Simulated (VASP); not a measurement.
# HfO2 (Fm-3m) in VASP: G0W0 quasiparticle levels with PBE

Aim: the G0W0 quasiparticle levels of HfO2 with PBE.

All numbers are computed with VASP 6.6.1; they aren't measurements. Logs are shortened: lines on timing, memory, paths and dates and some standing lists are left out, and cuts for length are marked.

**1. The cell of the first run**

It takes space group Fm-3m (No. 225, cubic). The conventional cell has a = 5.058 Å, b = 5.058 Å, c = 5.058 Å, α = 90.00°, β = 90.00°, γ = 90.00°. Hf (site symmetry m-3m) has 8 O at 2.19 Å within 2.9 Å. O (site symmetry -43m) has 4 Hf at 2.19 Å and 6 O at 2.53 Å within 2.9 Å.

**2. G0W0 quasiparticle levels, PBE**

The input, POSCAR:

```
HfO2
1.0
    0.0000000000      2.5291823193      2.5291823193
    2.5291823193      0.0000000000      2.5291823193
    2.5291823193      2.5291823193      0.0000000000
Hf O
1 2
Direct
    0.0000000000      0.0000000000      0.0000000000
    0.2500000000      0.2500000000      0.2500000000
    0.7500000000      0.7500000000      0.7500000000
```

The input, INCAR.step1:

```
PREC = Accurate
ENCUT = 500
EDIFF = 1E-8
ISMEAR = 0
SIGMA = 0.01
LREAL = False
LASPH = True
NELM = 100
ALGO = Normal
LWAVE = True
LCHARG = False
GGA = PE
```

The input, INCAR.step2:

```
PREC = Accurate
ENCUT = 500
EDIFF = 1E-8
ISMEAR = 0
SIGMA = 0.01
LREAL = False
LASPH = True
NELM = 1
ALGO = Exact
LWAVE = True
LCHARG = False
GGA = PE
NBANDS = 64
LOPTICS = True
ISTART = 1
```

The input, INCAR.step3:

```
PREC = Accurate
ENCUT = 500
EDIFF = 1E-8
ISMEAR = 0
SIGMA = 0.01
LREAL = False
LASPH = True
ALGO = EVGW0
LWAVE = False
LCHARG = False
GGA = PE
NELMGW = 1
NBANDS = 64
ENCUTGW = 80.0
NOMEGA = 48
PRECFOCK = Fast
ISTART = 1
NBANDSGW = 20
```

The input, KPOINTS:

```
Automatic mesh
0
Gamma
  4 4 4
```

Potentials or basis: VASP PAW PBE potentials, release 64 (Hf_sv_GW, O_GW).

The run is started by

```bash
> cat potpaw_PBE.64/Hf_sv_GW/POTCAR potpaw_PBE.64/O_GW/POTCAR > POTCAR
> cp INCAR.step1 INCAR
> mpirun -np 1 vasp_std > vasp.out
> cp INCAR.step2 INCAR
> mpirun -np 1 vasp_std > vasp.out
> cp INCAR.step3 INCAR
> mpirun -np 1 vasp_std > vasp.out
```

OUTCAR:

```text
PREC = Accurate
   ENCUT = 500
   EDIFF = 1E-8
   ISMEAR = 0
   LREAL = False
   LASPH = True
   GGA = PE
   NELMGW = 1
   ENCUTGW = 80.0
   PRECFOCK = Fast
   ISTART = 1

 ion  position               nearest neighbor table
   1  0.000  0.000  0.000-   3 2.19   3 2.19   3 2.19   2 2.19   2 2.19   2 2.19   3 2.19   2 2.19

   2  0.250  0.250  0.250-   1 2.19   1 2.19   1 2.19   1 2.19
   3  0.750  0.750  0.750-   1 2.19   1 2.19   1 2.19   1 2.19

  LATTYP: Found a face centered cubic cell.
 ALAT       =     5.0583646386

  Lattice vectors:

 A1 = (   0.0000000000,   2.5291823193,   2.5291823193)
 A2 = (   2.5291823193,   0.0000000000,   2.5291823193)
 A3 = (   2.5291823193,   2.5291823193,   0.0000000000)

Analysis of symmetry for initial positions (statically):
=====================================================================
 Subroutine PRICEL returns:
 Original cell was already a primitive cell.

 Routine SETGRP: Setting up the symmetry group for a
 face centered cubic supercell.

 Subroutine GETGRP returns: Found 48 space group operations
 (whereof 48 operations were pure point group operations)
 out of a pool of 48 trial point group operations.

The static configuration has the point symmetry O_h .

Analysis of symmetry for dynamics (positions and initial velocities):
=====================================================================
 Subroutine PRICEL returns:
 Original cell was already a primitive cell.

 Routine SETGRP: Setting up the symmetry group for a
 face centered cubic supercell.

 Subroutine GETGRP returns: Found 48 space group operations
 (whereof 48 operations were pure point group operations)
 out of a pool of 48 trial point group operations.

The dynamic configuration has the point symmetry O_h .

 Subroutine INISYM returns: Found 48 space group operations
 (whereof 48 operations are pure point group operations),
 and found     1 'primitive' translations

----------------------------------------------------------------------------------------

                                     Primitive cell

  volume of cell :      32.3572

  direct lattice vectors                    reciprocal lattice vectors
     0.000000000  2.529182319  2.529182319    -0.197692351  0.197692351  0.197692351
     2.529182319  0.000000000  2.529182319     0.197692351 -0.197692351  0.197692351
     2.529182319  2.529182319  0.000000000     0.197692351  0.197692351 -0.197692351

  length of vectors
     3.576803938  3.576803938  3.576803938     0.342413197  0.342413197  0.342413197

  position of ions in fractional coordinates (direct lattice)
     0.000000000  0.000000000  0.000000000
     0.250000000  0.250000000  0.250000000
     0.750000000  0.750000000  0.750000000

  ion indices of the primitive-cell ions
   primitive index   ion index
                 1           1
                 2           2
                 3           3

----------------------------------------------------------------------------------------

 KPOINTS: Automatic mesh

Automatic generation of k-mesh.
 Grid dimensions read from file:
 generate k-points for:    4    4    4

 Generating k-lattice:

  Cartesian coordinates                     Fractional coordinates (reciprocal lattice)
    -0.049423088  0.049423088  0.049423088     0.250000000  0.000000000  0.000000000
     0.049423088 -0.049423088  0.049423088     0.000000000  0.250000000  0.000000000
     0.049423088  0.049423088 -0.049423088     0.000000000  0.000000000  0.250000000

  Length of vectors
     0.085603299  0.085603299  0.085603299

  Shift w.r.t. Gamma in fractional coordinates (k-lattice)
     0.000000000  0.000000000  0.000000000

 Subroutine IBZKPT returns following result:
 ===========================================

 Found      8 irreducible k-points:

 Following reciprocal coordinates:
            Coordinates               Weight
  0.000000  0.000000  0.000000      1.000000
  0.250000  0.000000  0.000000      8.000000
  0.500000  0.000000  0.000000      4.000000
  0.250000  0.250000  0.000000      6.000000
  0.500000  0.250000  0.000000     24.000000
 -0.250000  0.250000  0.000000     12.000000
  0.500000  0.500000  0.000000      3.000000
 -0.250000  0.500000  0.250000      6.000000
   k-points           NKPTS =      8   k-points in BZ     NKDIM =     64   number of bands    NBANDS=     64
   number of dos      NEDOS =    301   number of ions     NIONS =      3
   total plane-waves  NPLWV =  21952
   dimension x,y,z NGX =    28 NGY =   28 NGZ =   28
   dimension x,y,z NGXF=    56 NGYF=   56 NGZF=   56
   ions per type =               1   2
   NGX,Y,Z   is equivalent  to a cutoff of  13.01, 13.01, 13.01 a.u.
   NGXF,Y,Z  is equivalent  to a cutoff of  26.03, 26.03, 26.03 a.u.
 SYSTEM =  unknown system
   PREC   = accura    normal or accurate (medium, high low for compatibility)
   ISTART =      1    job   : 0-new  1-cont  2-samecut
   ICHARG =      0    charge: 1-file 2-atom 10-const
   ISPIN  =      1    spin polarized calculation?
   LNONCOLLINEAR =      F non collinear calculations
   LSORBIT =      F    spin-orbit coupling
   LASPH  =      T    aspherical Exc in radial PAW
   ENCUT  =  500.0 eV  36.75 Ry    6.06 a.u.   6.52  6.52  6.52*2*pi/ulx,y,z
   NELM   =     60;   NELMIN=  2; NELMDL=  0     # of ELM steps
   EDIFF  = 0.1E-07   stopping-criterion for ELM
   LREAL  =      F    real-space projection
   EDIFFG = 0.1E-06   stopping-criterion for IOM
   NSW    =      0    number of steps for IOM
   IBRION =     -1    ionic relax: 0-MD 1-quasi-New 2-CG
   NFREE  =      0    steps in history (QN), initial steepest desc. (CG)
   ISIF   =      0    stress and relaxation
   ISYM   =      3    0-nonsym 1-usesym 2-fastsym
   POTIM  = 0.5000    time-step for ionic-motion
   TEBEG  =    0.0;   TEEND  =   0.0 temperature during run
   PSTRESS=    0.0 pullay stress
   NELECT =      24.0000    total number of electrons
   NUPDOWN=      -1.0000    fix difference up-down
   EMIN   =  10.00;   EMAX   =-10.00  energy-range for DOS
   EFERMI =   0.00;   METHOD = LEGACY
   ISMEAR =     0;   SIGMA  =   0.01  broadening in eV -4-tet -1-fermi 0-gaus
   EFERMI_NEDOS =   21; number of points for ismear=-14 and -15
   IALGO  =     38    algorithm
   IMIX   =      4    mixing-type and parameters
     AMIX     =   0.40;   BMIX     =  1.00
     AMIX_MAG =   1.60;   BMIX_MAG =  1.00
  volume/ion in A,a.u.               =      10.79        72.79
  Fermi-wavevector in a.u.,A,eV,Ry     =   1.481910  2.800403 29.879166  2.196057
  Thomas-Fermi vector in A             =   2.595761
   LORBIT       =      0    0 simple, 1 ext, 2 COOP (PROOUT), +10 PAW based schemes
   GGA     = PE    functional components
   LHFCALC =     T    Hartree Fock is set to
   PRECFOCK=fast      Normal, Fast or Accurate (Low or Medium for compatibility)
   ENCUT4O =  -1.0   cutoff for four orbital integrals eV
   NKREDX  =     1    reduce k-point grid by
   NKREDY  =     1    reduce k-point grid by
   NKREDZ  =     1    reduce k-point grid by
   AEXX    =    1.0000 exact exchange contribution
   HFSCREEN=    0.0000 screening length (either q_TF or 0.3 A-1)
   HFSCREENC=   0.0000 screening length for correlation (either q_TF or 0.3 A-1)
   ENCUTFOCK=  -1.0 apply spherical cutoff to Coloumb kernel
   IVDW    =     0    specifies the selected vdW correction
   LEPSILON=     F    determine dielectric tensor
   LRPA    =     F    only Hartree local field effects (RPA)
   LRPAFORCE           =     F    calculate RPA forces
   ENCUTGW             =  80.0    cutoff for response function in eV
   ENCUTGWSOFT         =  64.0    soft cutoff for Coulomb kernel in GW response function in eV
   ENCUTLF             =  -1.0    cutoff for local field effects
   NELMGW              =     1    number of iterations in solving QP/BSE equation
   NELMHF              =     1    number of iterations in the inner HF iteration
   NKREDLFX            =     1    NKREDLFY  =   1   NKREDLFZ  =   1
 non-spin polarized calculation
 Gauss-broadening in eV      SIGMA  =   0.01
  energy-cutoff  :      500.00
  volume of cell :       32.36
 maximum number of plane-waves:       869
 NGX is ok and might be reduce to    28
  NGX = 16; NGY = 16; NGZ = 16
   NGX = 13   NGY = 13   NGZ = 13
 maximum number of plane-waves:        59
 NGX is ok and might be reduce to    14

 QP shifts <psi_nk| G(iteration)W_0 |psi_nk>: iteration 1
 for sc-GW calculations column KS-energies equals QP-energies in previous step
 and V_xc(KS)=  KS-energies - (<T + V_ion + V_H > + <T+V_H+V_ion>^1  + <V_x>^1)

 k-point   1 :       0.0000    0.0000    0.0000
  band No.  KS-energies  QP-energies   sigma(KS)   V_xc(KS)     V^pw_x(r,r')   Z            occupation Imag(sigma)

      1     -54.0972     -55.6998     -23.1820     -20.6396     -35.0659       0.6303       2.0000       1.9040
      2     -22.5633     -24.6456     -22.0177     -19.3339     -28.0515       0.7759       2.0000       0.6597
      3     -22.5633     -24.6456     -22.0177     -19.3339     -28.0515       0.7759       2.0000       0.6597
      4     -22.5633     -24.6456     -22.0177     -19.3339     -28.0515       0.7759       2.0000       0.6597
      5     -11.7552     -13.6396     -21.1834     -18.5346     -30.3609       0.7114       2.0000       1.4700
      6      -8.6489     -10.5793     -23.3240     -20.7255     -32.0627       0.7429       2.0000       1.2141
[... 12 lines left out ...]
     19      21.2480      22.0359      -9.2962     -10.2398      -4.2969       0.8351       0.0000      -0.4635
     20      21.2480      22.0359      -9.2962     -10.2398      -4.2969       0.8351       0.0000      -0.4635

 k-point   2 :       0.2500    0.0000    0.0000
  band No.  KS-energies  QP-energies   sigma(KS)   V_xc(KS)     V^pw_x(r,r')   Z            occupation Imag(sigma)

      1     -54.0899     -55.7024     -23.1917     -20.6445     -35.0654       0.6330       2.0000       1.9075
      2     -22.7968     -24.8557     -21.8564     -19.1691     -28.1330       0.7662       2.0000       0.7925
      3     -22.5886     -24.6784     -22.0099     -19.3163     -28.0617       0.7758       2.0000       0.6756
      4     -22.5886     -24.6784     -22.0099     -19.3163     -28.0617       0.7758       2.0000       0.6756
      5     -11.0436     -12.9544     -21.6534     -19.0049     -30.5733       0.7215       2.0000       1.3757
      6      -9.1893     -11.1135     -22.9016     -20.3012     -31.6578       0.7400       2.0000       1.2477
[... 12 lines left out ...]
     19      19.7772      20.6097     -11.2057     -12.2221      -6.2206       0.8191       0.0000      -0.4656
     20      23.2083      24.2216      -9.8261     -11.0500      -4.6115       0.8280       0.0000      -0.5663

 k-point   3 :       0.5000    0.0000    0.0000
  band No.  KS-energies  QP-energies   sigma(KS)   V_xc(KS)     V^pw_x(r,r')   Z            occupation Imag(sigma)

      1     -54.0828     -55.7042     -23.2012     -20.6499     -35.0648       0.6355       2.0000       1.9106
      2     -23.0134     -25.0616     -21.7177     -19.0273     -28.2029       0.7613       2.0000       0.9104
      3     -22.6148     -24.7054     -22.0023     -19.2980     -28.0731       0.7731       2.0000       0.6920
      4     -22.6148     -24.7054     -22.0023     -19.2980     -28.0731       0.7731       2.0000       0.6920
      5     -10.5235     -12.4079     -21.9722     -19.3576     -30.9681       0.7207       2.0000       1.3638
      6      -9.3754     -11.3188     -22.8744     -20.2615     -31.3558       0.7438       2.0000       1.1918
[... 12 lines left out ...]
     19      19.7177      20.7168     -13.2840     -14.5174      -8.2897       0.8100       0.0000      -0.4804
     20      26.3018      27.7339     -11.1629     -12.9051      -5.5922       0.8220       0.0000      -0.6993
[... 73 lines left out ...]
 k-point   7 :       0.5000    0.5000    0.0000
  band No.  KS-energies  QP-energies   sigma(KS)   V_xc(KS)     V^pw_x(r,r')   Z            occupation Imag(sigma)

      1     -54.0780     -55.7266     -23.2083     -20.6531     -35.0642       0.6452       2.0000       1.9128
      2     -23.0395     -25.0581     -21.6846     -19.0331     -28.2316       0.7613       2.0000       0.9197
      3     -22.6903     -24.7919     -21.9661     -19.2376     -28.0908       0.7702       2.0000       0.7386
      4     -22.6903     -24.7919     -21.9661     -19.2376     -28.0908       0.7702       2.0000       0.7386
      5     -10.0087     -11.8902     -22.3681     -19.7758     -31.3118       0.7258       2.0000       1.3179
      6      -9.5495     -11.4911     -22.8196     -20.2053     -31.2446       0.7427       2.0000       1.1829
[... 12 lines left out ...]
     19      20.9286      21.9090     -12.0590     -13.2717      -6.7927       0.8084       0.0000      -0.5995
     20      22.1130      23.0854     -11.4612     -12.6408      -5.9906       0.8243       0.0000      -0.8257

 k-point   8 :      -0.2500    0.5000    0.2500
  band No.  KS-energies  QP-energies   sigma(KS)   V_xc(KS)     V^pw_x(r,r')   Z            occupation Imag(sigma)

      1     -54.0780     -55.7308     -23.2083     -20.6528     -35.0644       0.6468       2.0000       1.9128
      2     -22.8684     -24.9267     -21.8192     -19.1309     -28.1654       0.7656       2.0000       0.8317
      3     -22.8684     -24.9267     -21.8192     -19.1309     -28.1654       0.7656       2.0000       0.8317
      4     -22.6927     -24.7899     -21.9607     -19.2334     -28.0859       0.7690       2.0000       0.7381
      5      -9.7727     -11.6796     -22.6030     -19.9984     -31.2763       0.7321       2.0000       1.2470
      6      -9.7727     -11.6796     -22.6030     -19.9984     -31.2763       0.7321       2.0000       1.2470
[... 12 lines left out ...]
     19      21.2871      22.1902     -13.1347     -14.2431      -7.8595       0.8148       0.0000      -0.5930
     20      23.1026      24.4214     -11.7071     -13.3301      -6.2420       0.8126       0.0000      -0.6610
```

Wall time 3.4 min (1 thread of Intel Xeon 8259CL, shared host); peak memory 0.28 GiB.

Results:

```yaml
Quasiparticle_gap: 5.05 eV
Least_direct_quasiparticle_gap: 5.05 eV
Band_gap_of_the_starting_levels_on_the_mesh: 3.81 eV
Least_direct_gap_of_the_starting_levels_on_the_mesh: 3.81 eV
```

Caveat: the k points lie up to 0.54 Å⁻¹ apart; screening cutoff and mesh are small and nothing is extrapolated, so the quasiparticle values aren't converged; spin-orbit coupling is left out, which moves the levels of the heavy elements.

A closer look at the VASP input:

A setting needs another look in the VASP run above. The frequency grid, with NOMEGA = 48 and OMEGAMAX left to VASP, is too coarse. By default VASP stretches the grid to reach the deepest valence level, and Hf_sv_GW holds deep semicore states, so few points are left for the transitions near the gap.

So the calculation was run again with these lines in the INCAR, all else as before:

```
NOMEGA = 96
OMEGAMAX = 30
```

A third run, with NOMEGA = 192, tests whether that is enough.

|  | first run | second run | third run |
| --- | --- | --- | --- |
| quasiparticle gap (eV) | 5.05 | 4.96 | 4.95 |

The coarse grid made the gap 0.09 eV wider than the second run's. Refining further moves it by only 0.01 eV, so about 4.95 eV is the value to keep from these settings. The k mesh, the bands and the response cutoff are unchanged, so this says nothing about their convergence.

All runs used VASP 6.6.1, the later ones in a build with local bug fixes that don't change this comparison. The second took 60 s on one core of an Intel Xeon 6975P-C, on a shared host.
